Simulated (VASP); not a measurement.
Input of a VASP 6.6.1 run:

Contents of INCAR:

```
PREC = Accurate
ENCUT = 500
EDIFF = 1E-7
ISMEAR = 0
SIGMA = 0.1
LREAL = F
LASPH = T
NELM = 120
ALGO = Normal
ISIF = 3
LWAVE = F
LCHARG = F
GGA = PE
IBRION = 2
NSW = 90
EDIFFG = -0.04
GGA_COMPAT = F
NELMIN = 4
```

File KPOINTS:

```
Automatic mesh
0
Gamma
  4 4 4
```

POSCAR

```
SiB3W
1.0
    3.7408581500      0.0000000000      0.0000000000
    0.0000000000      3.7408581500      0.0000000000
    0.0000000000      0.0000000000      3.7408581500
Si B W
1 3 1
Direct
    0.5000000000      0.5000000000      0.5000000000
    0.0000000000      0.5000000000      0.5000000000
    0.5000000000      0.0000000000      0.5000000000
    0.5000000000      0.5000000000      0.0000000000
    0.0000000000      0.0000000000      0.0000000000
```

Potentials or basis: VASP PAW PBE potentials, release 64 (Si, B, W_sv).

Run with:

```console
$ cat potpaw_PBE.64/Si/POTCAR potpaw_PBE.64/B/POTCAR potpaw_PBE.64/W_sv/POTCAR > POTCAR
$ mpirun -np 1 vasp_std > vasp.out
```

(1) Estimate the relaxed cell.

(2) What does it give for the relaxed volume?

Results:

(1) a = 3.828 Å, b = 3.828 Å, c = 3.828 Å, α = 90.00°, β = 90.00°, γ = 90.00°.

(2) 11.22 Å³/atom.

Caveat: the k points lie up to 0.41 Å⁻¹ apart in the final cell.

Time and hardware: the PBE cell relaxation behind this (5 atoms in its input) needed 25 s of wall time on one MPI rank of Intel Xeon 6975P-C. The host was shared with other jobs.

Refining the calculation:

There is a warning in the output of the VASP run above:

```
Your highest band is occupied at some k-points! Unless you are
performing a calculation for an insulator or semiconductor, without
unoccupied bands, you have included TOO FEW BANDS!! Please increase
the parameter NBANDS in file INCAR to ensure that the highest band
is unoccupied at all k-points. It is always recommended to include
a few unoccupied bands to accelerate the convergence of
molecular-dynamics runs (even for insulators or semiconductors),
since the presence of unoccupied bands improves wavefunction
prediction and helps to suppress 'band-crossings'.
```

With 17 bands the highest one wasn't always empty. A run without an empty band can't tell whether further states should be occupied, and if they should, its results are off.

So the calculation was run again with this line in the INCAR, and nothing else changed:

```
NBANDS = 24
```

The warning no longer appears.

|  | first run | second run |
| --- | --- | --- |
| relaxed volume per atom (Å³) | 11.22 | 11.22 |
| relaxed length of the first cell vector (Å) | 3.828 | 3.828 |

Here the values hardly move, which could only be known by checking.

Both runs used VASP 6.6.1, the later one in a build with local bug fixes. The second took 21 s on one core of an Intel Xeon 6975P-C, on a shared host.
